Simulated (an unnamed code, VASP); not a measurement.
# WS2 (Tungstenite): VASP beside the unnamed code, part 2 of 2

Aim: how closely do two programs agree when they are given the same cell, functional and k mesh? The cell is taken from a series of runs on this material, whose earlier steps may have relaxed, scaled, displaced or heated it; both programs get it as it stands.

VASP 6.6.1 and the unnamed code.

So far: The starting structure; VASP: G0W0 gap, LDA.

**3. The unnamed code: G0W0 gap, LDA**

Level of this step: the unnamed code beside VASP: G0W0 on Kohn-Sham DFT, plane waves, LDA (unnamed code).

The unnamed code runs on its PAW soft_1 files.

The same cell, functional (in two slightly different forms) and mesh now go to the unnamed code, which takes its cutoff from its data sets.

input.yaml reads:

```yaml
crystal:
  lattice:
    - [3.18, 0.0, 0.0]
    - [-1.59, 2.753960784, 0.0]
    - [0.0, 0.0, 12.5]
  atoms:
    - { symbol: W, position: [0.3333333333, 0.6666666667, 0.25] }
    - { symbol: W, position: [0.6666666667, 0.3333333333, 0.75] }
    - { symbol: S, position: [0.3333333333, 0.6666666667, 0.625] }
    - { symbol: S, position: [0.6666666667, 0.3333333333, 0.125] }
    - { symbol: S, position: [0.3333333333, 0.6666666667, 0.875] }
    - { symbol: S, position: [0.6666666667, 0.3333333333, 0.375] }
kpoints:
  mp_grid: { grid: [3, 3, 1] }
hamiltonian:
  xc: lda
  pseudopotentials: { kind: paw, paw: { folder: soft_1 }, xc_functional: pbe }
scf:
  occupations: { method: fixed }
gw:
  n_empty_bands: 456
  ecut_chi: 150.0
  qp_bands: [v14, c6]
  screening: { model: contour_deformation }
```

Run with:

```
$ dft run input.yaml --threads 3 --pin off --max-ram 92160MiB --backend cuda --events-out ev --progress --plain --runs-dir out --devices 1 --max-vram 13GiB
```

Numbers of over 12 decimals in the logs are rounded to 6 here.

The program printed:

```text
GPUs: using 1 of 1 available (devices: 1).
Engine: dft, x86_64-unknown-linux-gnu
Pseudopotentials: kind: paw
Pseudopotential: W, paw, valence charge 14, recommended cutoff 420 eV (normal), soft_1/W.paw
Pseudopotential: S, paw, valence charge 6, recommended cutoff 420 eV (normal), soft_1/S.paw
Functional definition: SPW92
  exchange = slater_x
  correlation = pw_c
device memory: the entry about to start is reckoned to put 1.6 GiB on a device that reports 49.2 GiB free (of which the cap on the GPU budget leaves the run 13.0 GiB)
GPU FFT provider: cuFFT
GPU libraries: cuBLAS 13.8.2, cuFFT 12.4.0, cuSOLVER 12.3.4
Crystal: 6 atoms, lattice volume = 109.470 Å³
Basis set: ecut = 420 eV, 2129 PW (Γ)
Bands: 32, of which v1, the nominal top of the filled ones, is band 26 counted from 1 (25 counted from 0)
Symmetry: 24 space group operations
Space group: P63/mmc (ITA 194), of the structure as read, at distance tolerance 4.8e-5 Å
k-points: 3 of 9
Non-local potential: W, projectors of the file, l = 0: 3, l = 1: 2, l = 2: 2, l = 3: 1
Non-local potential: S, projectors of the file, l = 0: 2, l = 1: 2, l = 2: 1
PAW form: soft (Blöchl's): semilocal exchange-correlation on the pseudo side does not see the compensation charge
PAW frozen core: W, regenerated for the run's functional, and the local potential with it (the file was generated under x = pbe(κ = 0.804, μ = 0.219515), c = pbe(β = 0.066725))
PAW frozen core: S, regenerated for the run's functional, and the local potential with it (the file was generated under x = pbe(κ = 0.804, μ = 0.219515), c = pbe(β = 0.066725))
PAW one-centre angular grid: W, 590 points (default); XC on 64 Gauss nodes
PAW one-centre angular grid: S, 110 points (default); XC on 64 Gauss nodes
Initial density: superposition of atomic densities (chi_scale 0.1, normalization cell, long waves kept (reshape's long-wave potential 0.03 eV rms))
Initial wavefunctions: pseudopotential atomic-orbital guess
GPU buffer pool allocated for 51840 grid points (all kernels)
GPU transforms: local potential and band sums: pruned to the plane-wave sphere, on 24×24×81
Functional: x = slater, c = lda
SCF iter   1: F=—  HF=-23745.867793 eV  |F-HF|=—  |Δ(HF+E_count)|=         —  Δρ=3.92e-2  dr2=3.46e0  ethr=3.10e-3  ⟨swp⟩=5.0  Hψ=441  notcnv=0  defer=5
preconditioner: auto → Resta (q_TF=auto, 2.410 Å⁻¹)  ε∞=7.4  [insulator: Δε(μ)=0.775 eV  Ē_g=8.429 eV  n_scr=26 (ndim 8)  ℏωp=21.3 eV  f_vac=0.004  ε∞_Penn≈7.4]
SCF iter   2: F=—  HF=-23745.146097 eV  |F-HF|=—  |Δ(HF+E_count)|=   7.22e-1  Δρ=2.23e-2  dr2=9.23e-1  ethr=3.10e-3  ⟨swp⟩=2.3  Hψ=143  notcnv=0  defer=9
SCF iter   3: F=—  HF=-23744.886275 eV  |F-HF|=—  |Δ(HF+E_count)|=   2.60e-1  Δρ=6.14e-3  dr2=1.00e-1  ethr=1.78e-3  ⟨swp⟩=2.7  Hψ=158  notcnv=0  defer=9
SCF iter   4: F=—  HF=-23744.871725 eV  |F-HF|=—  |Δ(HF+E_count)|=   1.45e-2  Δρ=2.72e-3  dr2=1.01e-2  ethr=1.92e-4  ⟨swp⟩=2.7  Hψ=151  notcnv=0  defer=10
SCF iter   5: F=—  HF=-23744.870218 eV  |F-HF|=—  |Δ(HF+E_count)|=   1.51e-3  Δρ=6.00e-4  dr2=1.77e-3  ethr=1.95e-5  ⟨swp⟩=2.3  Hψ=148  notcnv=0  defer=12
SCF iter   6: F=—  HF=-23744.870002 eV  |F-HF|=—  |Δ(HF+E_count)|=   2.16e-4  Δρ=1.88e-4  dr2=5.44e-5  ethr=3.40e-6  ⟨swp⟩=2.0  Hψ=131  notcnv=0  defer=12
SCF iter   7: F=—  HF=-23744.870009 eV  |F-HF|=—  |Δ(HF+E_count)|=   6.87e-6  Δρ=5.80e-5  dr2=5.18e-6  ethr=1.05e-7  ⟨swp⟩=2.0  Hψ=146  notcnv=0  defer=7
SCF iter   8: F=-23744.870009 eV  HF=-23744.870009 eV  |F-HF|=4.38e-8  |Δ(HF+E_count)|=   5.59e-7  Δρ=7.67e-6  dr2=6.68e-8  ethr=1.92e-10  ⟨swp⟩=8.7  Hψ=456  notcnv=0
SCF 1 converged in 8 iterations: F = -23744.870009 eV  dr2 = 6.68e-8
  greatest PAW one-centre occupation: 0.999 electrons in one spin orbital (limit 2), on the W atom at site 1 (counted from 0), in its partial waves of l = 0
device memory: the entry about to start is reckoned to put 2.2 GiB on a device that reports 49.1 GiB free (of which the cap on the GPU budget leaves the run 13.0 GiB)
NSCF: frozen V_eff on 3 k-points
the band table was solved once the SCF had ended and its energy, with any forces and stress, was formed, with the checks that follow a solve (406 applications of the Hamiltonian). They found nothing against the state; the energy, forces and stress were not computed again (output.eigenvalues in the input reference)
device memory: the entry about to start is reckoned to put 4.7 GiB on a device that reports 49.2 GiB free (of which the cap on the GPU budget leaves the run 13.0 GiB)
NSCF: frozen V_eff on 3 k-points
G₀W₀ screening: q 1/3
[... further progress lines ...]
device memory: the entry about to start is reckoned to put 0.5 GiB on a device that reports 49.1 GiB free (of which the cap on the GPU budget leaves the run 13.0 GiB)
NSCF: frozen V_eff on 1 k-points
device memory: the entry about to start is reckoned to put 0.5 GiB on a device that reports 49.1 GiB free (of which the cap on the GPU budget leaves the run 13.0 GiB)
NSCF: frozen V_eff on 1 k-points
device memory: the entry about to start is reckoned to put 0.5 GiB on a device that reports 49.1 GiB free (of which the cap on the GPU budget leaves the run 13.0 GiB)
NSCF: frozen V_eff on 1 k-points
device memory: the entry about to start is reckoned to put 0.5 GiB on a device that reports 49.1 GiB free (of which the cap on the GPU budget leaves the run 13.0 GiB)
NSCF: frozen V_eff on 1 k-points
SCF converged after 8 iterations
Free energy (F): -23744.870009 eV
Harris-Foulkes:  -23744.870009 eV  (|F-HF|=4.38e-8)
Internal energy: -23744.870009 eV  (E = F + TS)
E sigma→0 (E₀):  -23744.870009 eV
Fermi energy:    10.940445 eV
--- Per-component energies (eV) ---
  E_band       = -409.247165
  E_kinetic    = 1270.381765
  E_local      = -3569.285565  (includes V_loc(G=0)·N_el)
  E_nonlocal   = 103.698301
  E_hartree    = 1478.596657
  E_xc         = -885.264140
  E_vxc        = -795.824734  (∫ρ·V_xc dr)
  E_paw        = -18956.413509  (= ΣΔE_a)
  E_vpaw       = -375.414289  (= ΣTr[D̂ρ^β])
  E_aug_tail   = 0.000308  (compensation charges beyond the density's cutoff)
  E_ewald      = -3187.763116
  E_core_change = 1.179289  (= ΣΔE_core)
  E_smearing   = -0.000000  (= −TS)
  E_closure    = -0.000000  (closes the sum)
  Σ components = -23744.870009   (vs F -23744.870009, Δ=0.00e0)
--- Band table (eV) ---
  k-point 0: bands = [... 22 lower, 8.7037, 9.4119, 9.8021, 10.9404, 13.1881, 13.1881, 13.1949, 13.1949, ... 2 higher]
  k-point 1: bands = [... 22 lower, 8.7111, 8.7630, 8.9866, 9.2440, 12.5853, 12.8449, 12.9847, 13.3317, ... 2 higher]
  k-point 2: bands = [... 22 lower, 8.0747, 8.0747, 10.2515, 10.4299, 12.1211, 12.1211, 13.0208, 14.1751, ... 2 higher]
--- G₀W₀: contour deformation, 7 samples at zero and on the imaginary axis and 2 off it, 9 q-points, 456 empty bands' worth ---
  eigenvalues of the whole cell's RPA ε∞ on this k-mesh (on a slab, of 1 + 4πα/V) = 5.7251, 19.6084, 19.6084; static W/v taken at q = 0 is 0.046012
  bands read: the sum over 482 bands ends inside a degenerate multiplet in 1 slot, whose members it reads at an even weight; the widest, k=0: bands 482 to 483 (counted from 1) at 1/2 each
    ik  band        ε_KS         Σx   Σc(E_QP)       V_xc       Z   E_QP_lin       E_QP  E_QP is
     0    13      3.4664   -18.9637     4.6287   -14.1971  0.6596     3.3292     3.3285  root
     0    14      4.4222   -19.5713     4.0433   -15.3674  0.6485     4.2611     4.2616  root
     0    15      7.2288   -17.4996     2.9664   -14.1129  0.7066     6.8013     6.8085  root
     0    16      7.4681   -20.5055     2.5259   -17.8515  0.7023     7.3390     7.3399  root
     0    17      7.4681   -20.5055     2.5259   -17.8515  0.7023     7.3390     7.3399  root
     0    18      7.4799   -20.5054     2.5109   -17.8694  0.7017     7.3544     7.3547  root
     0    19      7.4799   -20.5054     2.5109   -17.8694  0.7017     7.3544     7.3547  root
     0    20      8.6602   -20.5484     1.8656   -18.4943  0.7335     8.4708     8.4717  root
     0    21      8.6602   -20.5484     1.8656   -18.4943  0.7335     8.4708     8.4717  root
     0    22      8.7037   -20.6057     1.8378   -18.5864  0.7340     8.5213     8.5222  root
     0    23      8.7037   -20.6057     1.8378   -18.5864  0.7340     8.5213     8.5222  root
     0    24      9.4119   -18.9412     2.2696   -16.2824  0.7378     9.0187     9.0228  root
     0    25      9.8021   -18.1796     0.9343   -17.1956  0.7348     9.7523     9.7524  root
     0    26     10.9404   -19.6645     0.6255   -19.0126  0.7353    10.9141    10.9141  root
     0    27     13.1881   -13.4970    -4.6631   -18.6228  0.7400    13.6568    13.6507  root
     0    28     13.1881   -13.4970    -4.6631   -18.6228  0.7400    13.6568    13.6507  root
     0    29     13.1949   -13.3794    -4.6561   -18.4919  0.7403    13.6571    13.6512  root
     0    30     13.1949   -13.3794    -4.6561   -18.4919  0.7403    13.6571    13.6512  root
     0    31     13.3052   -13.6611    -4.5057   -18.5274  0.7286    13.6698    13.6658  root
     0    32     13.3052   -13.6611    -4.5057   -18.5274  0.7286    13.6698    13.6658  root
     1    13      4.3471   -19.3714     4.0097   -15.1605  0.7047     4.1452     4.1458  root
     1    14      4.6545   -19.5609     3.8338   -15.5356  0.6928     4.4639     4.4631  root
     1    15      5.5048   -19.0745     3.5940   -15.1626  0.6888     5.1847     5.1869  root
     1    16      5.5599   -19.0389     3.4421   -15.3196  0.6886     5.2832     5.2827  root
[...]
2    25     10.2515   -19.2117     0.9624   -18.1989  0.7379    10.2011    10.2012  root
     2    26     10.4299   -19.7188     0.9192   -18.7619  0.7374    10.3923    10.3923  root
     2    27     12.1211   -14.9465    -4.7146   -20.1562  0.7302    12.6237    12.6161  root
     2    28     12.1211   -14.9465    -4.7146   -20.1562  0.7302    12.6237    12.6161  root
     2    29     13.0208   -11.1178    -4.5968   -16.1432  0.7534    13.4544    13.4494  root
     2    30     14.1751   -13.0702    -5.1316   -18.7184  0.7190    14.6896    14.6916  root
     2    31     14.2752   -14.3732    -5.1712   -19.9595  0.7067    14.6978    14.6903  root
     2    32     14.2752   -14.3732    -5.1712   -19.9595  0.7067    14.6978    14.6903  root
```

The job ended after 14 s (1 × NVIDIA H100 80GB HBM3 (shared by up to 6 runs) with 3 threads of AMD EPYC 7R13 (Zen 3), shared host; peak memory 1.2 GiB).

**4. Differences**

Known differences besides the potentials themselves: the two LDA forms differ slightly; fixed occupations in the unnamed code, narrow Gaussian smearing in VASP; the cutoff is 420 eV in the unnamed code and 340 eV in VASP; VASP's log shows a relativistic correction to its local exchange, the unnamed code's none; the unnamed code integrates over frequency by contour deformation, VASP on a grid of NOMEGA points; the unnamed code's G0W0 levels solve the quasiparticle equation, VASP's are linearised. Total energies have different zeros and are not compared.

Compared:

```csv
quantity,unnamed code,VASP,difference
G0W0 gap on the mesh (eV),1.70,1.87,-0.17
Kohn-Sham gap under it (eV),1.18,1.18,0.00
```

VASP's log warns that its frequency grid doesn't suit quasiparticle energies on this mesh.

**5. Results**

| Item | Value |
| --- | --- |
| difference in G0W0 gap on the mesh (G0W0 gap, LDA) | -0.17 eV |

In words: The difference in G0W0 gap on the mesh is -0.17 eV (G0W0 gap, LDA). Part of the difference in the G0W0 gap can come from VASP's linearised levels. Such differences can come from data sets, numerical settings and the points named under the comparisons, not from the functional's error against experiment.

**Rerun on a finer frequency grid**

The main run discussed here is from an earlier part, so its input isn't shown above.

One thing was left open. The log of VASP's G0W0 run says:

```text
 -----------------------------------------------------------------------------
|                                                                             |
|           W    W    AA    RRRRR   N    N  II  N    N   GGGG   !!!           |
|           W    W   A  A   R    R  NN   N  II  NN   N  G    G  !!!           |
|           W    W  A    A  R    R  N N  N  II  N N  N  G       !!!           |
|           W WW W  AAAAAA  RRRRR   N  N N  II  N  N N  G  GGG   !            |
|           WW  WW  A    A  R   R   N   NN  II  N   NN  G    G                |
|           W    W  A    A  R    R  N    N  II  N    N   GGGG   !!!           |
|                                                                             |
|     Automatic setting of frequency mesh for GW failed. Frequency mesh       |
|     properly not suitable for determining QP energies. Consider             |
|     increasing number of kpoints.                                           |
|                                                                             |
 -----------------------------------------------------------------------------
```

The input set NOMEGA = 64 and nothing else about the grid, which reaches 233 eV with a spacing of 0.72 eV near 10 eV. Its first step, 0.81 eV, is too large beside a starting gap of 1.18 eV. The warning suggests more k points, but the grid itself can be refined on the same mesh. A coarse grid also brings a wide broadening, because the default CSHIFT goes as OMEGAMAX/NOMEGA, and that shifts the quasiparticle levels.

The cure is more frequencies, with the end of the grid's dense part (OMEGAMAX) set by hand. CSHIFT is fixed as well, or the broadening would change with every grid. After a fresh ground state and empty bands, the GW step runs with these changes:

```diff
-NBANDS = 482
+NBANDS = 484
-NOMEGA = 64
+NOMEGA = 384
+MAXMEM = 1400
+OMEGAMAX = 30
+CSHIFT = 0.2
```

MAXMEM only caps each rank's memory. NBANDS is rounded up to a multiple of the ranks. Started by `mpirun -np 11 vasp_std`, it gives these band edges in OUTCAR:

```text
 k-point   1 :       0.0000    0.0000    0.0000
  band No.  KS-energies  QP-energies   sigma(KS)   V_xc(KS)     V^pw_x(r,r')   Z            occupation Imag(sigma)
    ...
     26       7.2668       7.2212     -15.4438     -15.3829     -16.1071       0.7490       2.0000       0.0116
    ...
 k-point   3 :       0.3333    0.3333    0.0000
  band No.  KS-energies  QP-energies   sigma(KS)   V_xc(KS)     V^pw_x(r,r')   Z            occupation Imag(sigma)
    ...
     27       8.4455       8.9300     -15.3998     -16.0560     -10.9375       0.7383       0.0000      -0.0447
```

The series that tests it:

| run | NOMEGA | OMEGAMAX (eV) | CSHIFT (eV) | spacing near 10 eV (eV) | grid warning | gap (eV) |
| --- | --- | --- | --- | --- | --- | --- |
| first run | 64 | default | default | 0.72 | yes | 1.873 |
| the same again | 64 | default | default | 0.73 | yes | 1.875 |
| test | 192 | 30 | 0.4 | 0.31 | no | 1.731 |
| test | 192 | 30 | 0.2 | 0.31 | no | 1.717 |
| rerun | 384 | 30 | 0.2 | 0.15 | no | 1.709 |

Doubling the grid from 192 to 384 points moves the gap by 8 meV, and the warning is gone. Halving the broadening from 0.4 to 0.2 eV moves it by 13 meV. That leaves about 0.02 eV of doubt from the frequency integration. Differences are taken before rounding. The first run was on 1 × NVIDIA H100 80GB HBM3 (shared with other runs) with 1 MPI rank × 6 threads of AMD EPYC 7R13 (Zen 3), shared host. The new runs used another build of VASP 6.6.1, on 11 MPI ranks of AMD EPYC (Zen 3) in a virtual machine, shared host.

The quasiparticle gap on this mesh is 1.71 eV, not 1.87 eV: the first grid put it 0.16 eV (10 %) too high. The GW correction to the starting gap is +0.53 eV in place of +0.69 eV. Any other number that rests on VASP's first quasiparticle levels is still that of the coarse grid. The reruns keep the bands, response cutoff and k mesh of the first, so they say nothing about convergence in those.

Beside the unnamed code, whose run is unchanged:

| quantity (eV) | unnamed code | VASP, first | VASP, rerun | difference, first | difference, rerun |
| --- | --- | --- | --- | --- | --- |
| G0W0 gap | 1.70 | 1.87 | 1.71 | -0.17 | -0.01 |

The two programs' G0W0 gaps were 0.17 eV apart, and now are 0.01 eV apart. Most of the first difference came from VASP's frequency grid.

[Lines on the potential files, build, host, timing and source positions are cut from VASP's logs without a mark.]

[Logs are printed without paths, hosts, clocks, repeated set-up lines and the standing remarks that a program may print on its own settings, such as how far it seeks lower states.]

[Hosts, paths, dates, database ids (printed as entryN), source tags and the programs' standing remarks are cut or masked in the printed files.]
